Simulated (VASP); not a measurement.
# Si (P6_3/mmc) in VASP: G0W0 quasiparticle levels with LDA

Aim: the G0W0 quasiparticle levels of Si with LDA.

Program: VASP 6.6.1. These are calculated values, not measurements. Logs are shortened: lines on timing, memory, paths and dates and some standing lists are left out, and cuts for length are marked.

### 1 The cell of the first run

It takes space group P6_3/mmc (No. 194, hexagonal). The conventional cell has a = 3.832 Å, b = 3.832 Å, c = 6.341 Å, α = 90.00°, β = 90.00°, γ = 120.00°. Si (site symmetry 3m) has 4 Si at 2.35 to 2.37 Å within 3.1 Å.

This isn't the form of Si at room conditions, which is diamond.

### 2 G0W0 quasiparticle levels, LDA

POSCAR

```
Si
1.0
    3.8321295414      0.0000000000      0.0000000000
   -1.9160647707      3.3187215334      0.0000000000
    0.0000000000      0.0000000000      6.3412168871
Si
4
Direct
    0.3333333333      0.6666666667      0.0005609413
    0.6666666667      0.3333333333      0.5005609413
    0.3333333333      0.6666666667      0.3744390587
    0.6666666667      0.3333333333      0.8744390587
```

INCAR.step1

```
PREC = Accurate
ENCUT = 500
EDIFF = 1E-8
ISMEAR = 0
SIGMA = 0.01
LREAL = False
LASPH = True
NELM = 80
ALGO = Normal
LWAVE = True
LCHARG = False
GGA = CA
```

INCAR.step2

```
PREC = Accurate
ENCUT = 500
EDIFF = 1E-8
ISMEAR = 0
SIGMA = 0.01
LREAL = False
LASPH = True
NELM = 1
ALGO = Exact
LWAVE = True
LCHARG = False
GGA = CA
NBANDS = 38
LOPTICS = True
ISTART = 1
```

INCAR.step3

```
PREC = Accurate
ENCUT = 500
EDIFF = 1E-8
ISMEAR = 0
SIGMA = 0.01
LREAL = False
LASPH = True
ALGO = EVGW0
LWAVE = False
LCHARG = False
GGA = CA
NELMGW = 1
NBANDS = 38
ENCUTGW = 60
NOMEGA = 48
PRECFOCK = Fast
ISTART = 1
NBANDSGW = 16
```

KPOINTS

```
Automatic mesh
0
Gamma
  3 3 2
```

Potentials or basis: VASP PAW LDA potentials, release 64 (Si_GW).

The run is started by

```sh
$ cat potpaw_LDA.64/Si_GW/POTCAR > POTCAR
$ cp INCAR.step1 INCAR
$ mpirun -np 1 vasp_std > vasp.out
$ cp INCAR.step2 INCAR
$ mpirun -np 1 vasp_std > vasp.out
$ cp INCAR.step3 INCAR
$ mpirun -np 1 vasp_std > vasp.out
```

OUTCAR:

```text
PREC = Accurate
   ENCUT = 500
   EDIFF = 1E-8
   ISMEAR = 0
   LREAL = False
   LASPH = True
   GGA = CA
   NELMGW = 1
   ENCUTGW = 60
   PRECFOCK = Fast
   ISTART = 1

 ion  position               nearest neighbor table
   1  0.333  0.667  0.001-   4 2.35   4 2.35   4 2.35   3 2.37
   2  0.667  0.333  0.501-   3 2.35   3 2.35   3 2.35   4 2.37
   3  0.333  0.667  0.374-   2 2.35   2 2.35   2 2.35   1 2.37
   4  0.667  0.333  0.874-   1 2.35   1 2.35   1 2.35   2 2.37

  LATTYP: Found a hexagonal cell.
 ALAT       =     3.8321295414
 C/A-ratio  =     1.6547501379

  Lattice vectors:

 A1 = (   3.8321295414,   0.0000000000,   0.0000000000)
 A2 = (  -1.9160647707,   3.3187215334,   0.0000000000)
 A3 = (   0.0000000000,   0.0000000000,   6.3412168871)

Analysis of symmetry for initial positions (statically):
=====================================================================
 Subroutine PRICEL returns:
 Original cell was already a primitive cell.

 Routine SETGRP: Setting up the symmetry group for a
 hexagonal supercell.

 Subroutine GETGRP returns: Found 24 space group operations
 (whereof  6 operations were pure point group operations)
 out of a pool of 24 trial point group operations.

The static configuration has the point symmetry C_3v.
 The point group associated with its full space group is D_6h.

Analysis of symmetry for dynamics (positions and initial velocities):
=====================================================================
 Subroutine PRICEL returns:
 Original cell was already a primitive cell.

 Routine SETGRP: Setting up the symmetry group for a
 hexagonal supercell.

 Subroutine GETGRP returns: Found 24 space group operations
 (whereof  6 operations were pure point group operations)
 out of a pool of 24 trial point group operations.

The dynamic configuration has the point symmetry C_3v.
 The point group associated with its full space group is D_6h.

 Subroutine INISYM returns: Found 24 space group operations
 (whereof  6 operations are pure point group operations),
 and found     1 'primitive' translations

----------------------------------------------------------------------------------------

                                     Primitive cell

  volume of cell :      80.6461

  direct lattice vectors                    reciprocal lattice vectors
     3.832129541  0.000000000  0.000000000     0.260951513  0.150660426  0.000000000
    -1.916064771  3.318721533  0.000000000     0.000000000  0.301320852  0.000000000
     0.000000000  0.000000000  6.341216887     0.000000000  0.000000000  0.157698438

  length of vectors
     3.832129541  3.832129541  6.341216887     0.301320852  0.301320852  0.157698438

  position of ions in fractional coordinates (direct lattice)
     0.333333333  0.666666667  0.000560941
     0.666666667  0.333333333  0.500560941
     0.333333333  0.666666667  0.374439059
     0.666666667  0.333333333  0.874439059

  ion indices of the primitive-cell ions
   primitive index   ion index
                 1           1
                 2           2
                 3           3
                 4           4

----------------------------------------------------------------------------------------

 KPOINTS: Automatic mesh

Automatic generation of k-mesh.
 Grid dimensions read from file:
 generate k-points for:    3    3    2

 Generating k-lattice:

  Cartesian coordinates                     Fractional coordinates (reciprocal lattice)
     0.086983838  0.050220142  0.000000000     0.333333333  0.000000000  0.000000000
     0.000000000  0.100440284  0.000000000     0.000000000  0.333333333  0.000000000
     0.000000000  0.000000000  0.078849219     0.000000000  0.000000000  0.500000000

  Length of vectors
     0.100440284  0.100440284  0.078849219

  Shift w.r.t. Gamma in fractional coordinates (k-lattice)
     0.000000000  0.000000000  0.000000000

 Subroutine IBZKPT returns following result:
 ===========================================

 Found      6 irreducible k-points:

 Following reciprocal coordinates:
            Coordinates               Weight
  0.000000  0.000000  0.000000      1.000000
  0.333333 -0.000000  0.000000      6.000000
  0.333333  0.333333  0.000000      2.000000
  0.000000  0.000000  0.500000      1.000000
  0.333333 -0.000000  0.500000      6.000000
  0.333333  0.333333  0.500000      2.000000
   k-points           NKPTS =      6   k-points in BZ     NKDIM =     18   number of bands    NBANDS=     38
   number of dos      NEDOS =    301   number of ions     NIONS =      4
   total plane-waves  NPLWV =  37632
   dimension x,y,z NGX =    28 NGY =   28 NGZ =   48
   dimension x,y,z NGXF=    56 NGYF=   56 NGZF=   96
   ions per type =               4
   NGX,Y,Z   is equivalent  to a cutoff of  12.15, 12.15, 12.58 a.u.
   NGXF,Y,Z  is equivalent  to a cutoff of  24.29, 24.29, 25.17 a.u.
 SYSTEM =  unknown system
   PREC   = accura    normal or accurate (medium, high low for compatibility)
   ISTART =      1    job   : 0-new  1-cont  2-samecut
   ICHARG =      0    charge: 1-file 2-atom 10-const
   ISPIN  =      1    spin polarized calculation?
   LNONCOLLINEAR =      F non collinear calculations
   LSORBIT =      F    spin-orbit coupling
   LASPH  =      T    aspherical Exc in radial PAW
   ENCUT  =  500.0 eV  36.75 Ry    6.06 a.u.   6.99  6.99 11.56*2*pi/ulx,y,z
   NELM   =     60;   NELMIN=  2; NELMDL=  0     # of ELM steps
   EDIFF  = 0.1E-07   stopping-criterion for ELM
   LREAL  =      F    real-space projection
   EDIFFG = 0.1E-06   stopping-criterion for IOM
   NSW    =      0    number of steps for IOM
   IBRION =     -1    ionic relax: 0-MD 1-quasi-New 2-CG
   NFREE  =      0    steps in history (QN), initial steepest desc. (CG)
   ISIF   =      0    stress and relaxation
   ISYM   =      3    0-nonsym 1-usesym 2-fastsym
   POTIM  = 0.5000    time-step for ionic-motion
   TEBEG  =    0.0;   TEEND  =   0.0 temperature during run
   PSTRESS=    0.0 pullay stress
   NELECT =      16.0000    total number of electrons
   NUPDOWN=      -1.0000    fix difference up-down
   EMIN   =  10.00;   EMAX   =-10.00  energy-range for DOS
   EFERMI =   0.00;   METHOD = LEGACY
   ISMEAR =     0;   SIGMA  =   0.01  broadening in eV -4-tet -1-fermi 0-gaus
   EFERMI_NEDOS =   21; number of points for ismear=-14 and -15
   IALGO  =     38    algorithm
   IMIX   =      4    mixing-type and parameters
     AMIX     =   0.40;   BMIX     =  1.00
     AMIX_MAG =   1.60;   BMIX_MAG =  1.00
  volume/ion in A,a.u.               =      20.16       136.06
  Fermi-wavevector in a.u.,A,eV,Ry     =   0.954817  1.804343 12.404107  0.911676
  Thomas-Fermi vector in A             =   2.083599
   LORBIT       =      0    0 simple, 1 ext, 2 COOP (PROOUT), +10 PAW based schemes
   GGA     = CA    functional components
   LHFCALC =     T    Hartree Fock is set to
   PRECFOCK=fast      Normal, Fast or Accurate (Low or Medium for compatibility)
   ENCUT4O =  -1.0   cutoff for four orbital integrals eV
   NKREDX  =     1    reduce k-point grid by
   NKREDY  =     1    reduce k-point grid by
   NKREDZ  =     1    reduce k-point grid by
   AEXX    =    1.0000 exact exchange contribution
   HFSCREEN=    0.0000 screening length (either q_TF or 0.3 A-1)
   HFSCREENC=   0.0000 screening length for correlation (either q_TF or 0.3 A-1)
   ENCUTFOCK=  -1.0 apply spherical cutoff to Coloumb kernel
   IVDW    =     0    specifies the selected vdW correction
   LEPSILON=     F    determine dielectric tensor
   LRPA    =     F    only Hartree local field effects (RPA)
   LRPAFORCE           =     F    calculate RPA forces
   ENCUTGW             =  60.0    cutoff for response function in eV
   ENCUTGWSOFT         =  48.0    soft cutoff for Coulomb kernel in GW response function in eV
   ENCUTLF             =  -1.0    cutoff for local field effects
   NELMGW              =     1    number of iterations in solving QP/BSE equation
   NELMHF              =     1    number of iterations in the inner HF iteration
   NKREDLFX            =     1    NKREDLFY  =   1   NKREDLFZ  =   1
 non-spin polarized calculation
 Gauss-broadening in eV      SIGMA  =   0.01
  energy-cutoff  :      500.00
  volume of cell :       80.65
 maximum number of plane-waves:      2058
 NGX is ok and might be reduce to    28
  NGX = 16; NGY = 16; NGZ = 28
   NGX = 13   NGY = 13   NGZ = 23
 maximum number of plane-waves:        99
 NGX is ok and might be reduce to    10

 QP shifts <psi_nk| G(iteration)W_0 |psi_nk>: iteration 1
 for sc-GW calculations column KS-energies equals QP-energies in previous step
 and V_xc(KS)=  KS-energies - (<T + V_ion + V_H > + <T+V_H+V_ion>^1  + <V_x>^1)

 k-point   1 :       0.0000    0.0000    0.0000
  band No.  KS-energies  QP-energies   sigma(KS)   V_xc(KS)     V^pw_x(r,r')   Z            occupation Imag(sigma)

      1      -6.5346      -6.3905     -10.3823     -10.5911     -17.4485       0.6904       2.0000       1.3759
      2      -4.2519      -4.0723     -10.7303     -10.9865     -16.8481       0.7008       2.0000       0.9469
      3      -1.5875      -1.4145     -10.0918     -10.3371     -14.8223       0.7052       2.0000       0.5216
      4       4.1531       4.4400     -10.9071     -11.2860     -13.5593       0.7570       2.0000       0.0815
      5       4.1531       4.4400     -10.9071     -11.2860     -13.5593       0.7570       2.0000       0.0815
      6       5.2963       5.7839     -10.8458     -11.4804     -12.6839       0.7683       2.0000       0.0614
[... 8 lines left out ...]
     15       9.7705      10.8423      -8.9522     -10.3779      -4.9191       0.7517       0.0000      -0.1555
     16      11.5527      12.6717      -8.3231      -9.7712      -4.2875       0.7727       0.0000      -0.2164

 k-point   2 :       0.3333   -0.0000    0.0000
  band No.  KS-energies  QP-energies   sigma(KS)   V_xc(KS)     V^pw_x(r,r')   Z            occupation Imag(sigma)

      1      -5.2938      -5.1304     -10.4838     -10.7255     -17.0482       0.6760       2.0000       1.1039
      2      -2.9786      -2.8073     -10.8459     -11.0896     -16.3505       0.7031       2.0000       0.7076
      3      -1.6943      -1.5005     -10.7004     -10.9751     -15.5870       0.7059       2.0000       0.5294
      4       0.7116       0.8412      -9.8615     -10.0387     -13.1638       0.7312       2.0000       0.2420
      5       1.2481       1.4879     -10.8856     -11.2107     -14.2809       0.7375       2.0000       0.2144
      6       2.8776       3.0772     -10.6168     -10.8829     -13.5264       0.7499       2.0000       0.1142
[... 8 lines left out ...]
     15      12.5057      13.5350      -8.4118      -9.7652      -3.7476       0.7605       0.0000      -0.3227
     16      12.7071      13.8516      -8.4894      -9.9840      -4.1001       0.7657       0.0000      -0.3120

 k-point   3 :       0.3333    0.3333    0.0000
  band No.  KS-energies  QP-energies   sigma(KS)   V_xc(KS)     V^pw_x(r,r')   Z            occupation Imag(sigma)

      1      -3.3748      -3.2137     -10.7581     -10.9937     -16.4522       0.6839       2.0000       0.7426
      2      -3.3748      -3.2137     -10.7581     -10.9937     -16.4522       0.6839       2.0000       0.7426
      3      -0.9276      -0.7281     -11.0099     -11.2906     -15.5261       0.7106       2.0000       0.4139
      4      -0.9276      -0.7281     -11.0099     -11.2906     -15.5261       0.7106       2.0000       0.4139
      5       0.4257       0.5175      -9.7425      -9.8684     -13.0557       0.7286       2.0000       0.2514
      6       2.0524       2.2656     -10.1474     -10.4357     -12.9083       0.7394       2.0000       0.1368
[... 8 lines left out ...]
     15      11.4042      12.4607      -8.6754     -10.0583      -4.4074       0.7640       0.0000      -0.2494
     16      11.4042      12.4607      -8.6754     -10.0583      -4.4074       0.7640       0.0000      -0.2494

 k-point   4 :       0.0000    0.0000    0.5000
  band No.  KS-energies  QP-energies   sigma(KS)   V_xc(KS)     V^pw_x(r,r')   Z            occupation Imag(sigma)

      1      -5.7485      -5.5935     -10.4449     -10.6704     -17.1884       0.6875       2.0000       1.2150
      2      -5.7485      -5.5935     -10.4449     -10.6704     -17.1884       0.6875       2.0000       1.2150
      3       1.3945       1.6443     -10.4737     -10.8182     -13.6902       0.7253       2.0000       0.1832
      4       1.3945       1.6443     -10.4737     -10.8182     -13.6902       0.7253       2.0000       0.1832
      5       4.7425       5.0910     -10.9343     -11.3949     -13.3509       0.7567       2.0000       0.0757
      6       4.7425       5.0910     -10.9343     -11.3949     -13.3509       0.7567       2.0000       0.0757
[... 8 lines left out ...]
     15      12.2918      13.5495      -9.5221     -11.1838      -4.9710       0.7569       0.0000      -0.3145
     16      12.2918      13.5495      -9.5221     -11.1838      -4.9710       0.7569       0.0000      -0.3145

 k-point   5 :       0.3333   -0.0000    0.5000
  band No.  KS-energies  QP-energies   sigma(KS)   V_xc(KS)     V^pw_x(r,r')   Z            occupation Imag(sigma)

      1      -4.5271      -4.3623     -10.5672     -10.8085     -16.7899       0.6831       2.0000       0.9678
      2      -4.5271      -4.3623     -10.5672     -10.8085     -16.7899       0.6831       2.0000       0.9678
      3      -0.2539      -0.0691     -10.7063     -10.9629     -14.8047       0.7205       2.0000       0.3487
      4      -0.2539      -0.0691     -10.7063     -10.9629     -14.8047       0.7205       2.0000       0.3487
      5       2.8361       3.1147     -10.3390     -10.7114     -12.8105       0.7483       2.0000       0.1054
      6       2.8361       3.1147     -10.3390     -10.7114     -12.8105       0.7483       2.0000       0.1054
[... 8 lines left out ...]
     15      12.9315      14.1214      -8.9885     -10.5723      -4.2391       0.7513       0.0000      -0.3575
     16      12.9315      14.1214      -8.9885     -10.5723      -4.2391       0.7513       0.0000      -0.3575

 k-point   6 :       0.3333    0.3333    0.5000
  band No.  KS-energies  QP-energies   sigma(KS)   V_xc(KS)     V^pw_x(r,r')   Z            occupation Imag(sigma)

      1      -3.0822      -2.8972     -10.8456     -11.1144     -16.4648       0.6883       2.0000       0.7148
      2      -3.0822      -2.8972     -10.8456     -11.1144     -16.4648       0.6883       2.0000       0.7148
      3      -1.7683      -1.6225     -10.6881     -10.8944     -15.5138       0.7068       2.0000       0.5173
      4      -1.7683      -1.6225     -10.6881     -10.8944     -15.5138       0.7068       2.0000       0.5173
      5       1.1322       1.2570      -9.8417     -10.0120     -12.8495       0.7331       2.0000       0.1996
      6       1.1322       1.2570      -9.8417     -10.0120     -12.8495       0.7331       2.0000       0.1996
[... 8 lines left out ...]
     15      11.8692      12.9382      -8.5868      -9.9742      -4.5321       0.7705       0.0000      -0.2350
     16      11.8692      12.9382      -8.5868      -9.9742      -4.5321       0.7705       0.0000      -0.2350
```

Run time: 3.8 min. Hardware: 1 thread of Intel Xeon 8259CL, shared host; peak memory 0.93 GiB.

Results:

* Quasiparticle gap: 0.90 eV
* Least direct quasiparticle gap: 1.41 eV
* Band gap of the starting levels on the mesh: 0.60 eV
* Least direct gap of the starting levels on the mesh: 0.89 eV

Caveat: the k points lie up to 0.63 Å⁻¹ apart; screening cutoff and mesh are small and nothing is extrapolated, so the quasiparticle values aren't converged.

A closer look at the VASP input:

The output of the VASP run above holds a warning:

```
Automatic setting of frequency mesh for GW failed. Frequency mesh
properly not suitable for determining QP energies. Consider
increasing number of kpoints.
```

The frequency grid, with NOMEGA = 48 and OMEGAMAX left to VASP, is too coarse for a Kohn–Sham gap of 0.60 eV. The warning speaks of k-points, but it appears when OMEGAMAX/NOMEGA is more than about half the Kohn–Sham gap, and a denser frequency grid ends it on the same k mesh.

So the calculation was run again with these lines in the INCAR, all else as before:

```
NOMEGA = 112
OMEGAMAX = 30
```

The warning no longer appears. A third run, with NOMEGA = 208, tests whether that is enough.

|  | first run | second run | third run |
| --- | --- | --- | --- |
| quasiparticle gap (eV) | 0.90 | 0.89 | 0.88 |
| least direct quasiparticle gap (eV) | 1.41 | 1.41 | 1.40 |

Here the coarse grid did little harm: the three values of the gap lie within 0.02 eV, and those of the direct gap within 0.01 eV. That could only be known by checking. The k mesh, the bands and the response cutoff are unchanged, so this says nothing about their convergence.

All runs used VASP 6.6.1, the later ones in a build with local bug fixes that don't change this comparison. The second took 98 s on one core of an Intel Xeon 6975P-C, on a shared host.
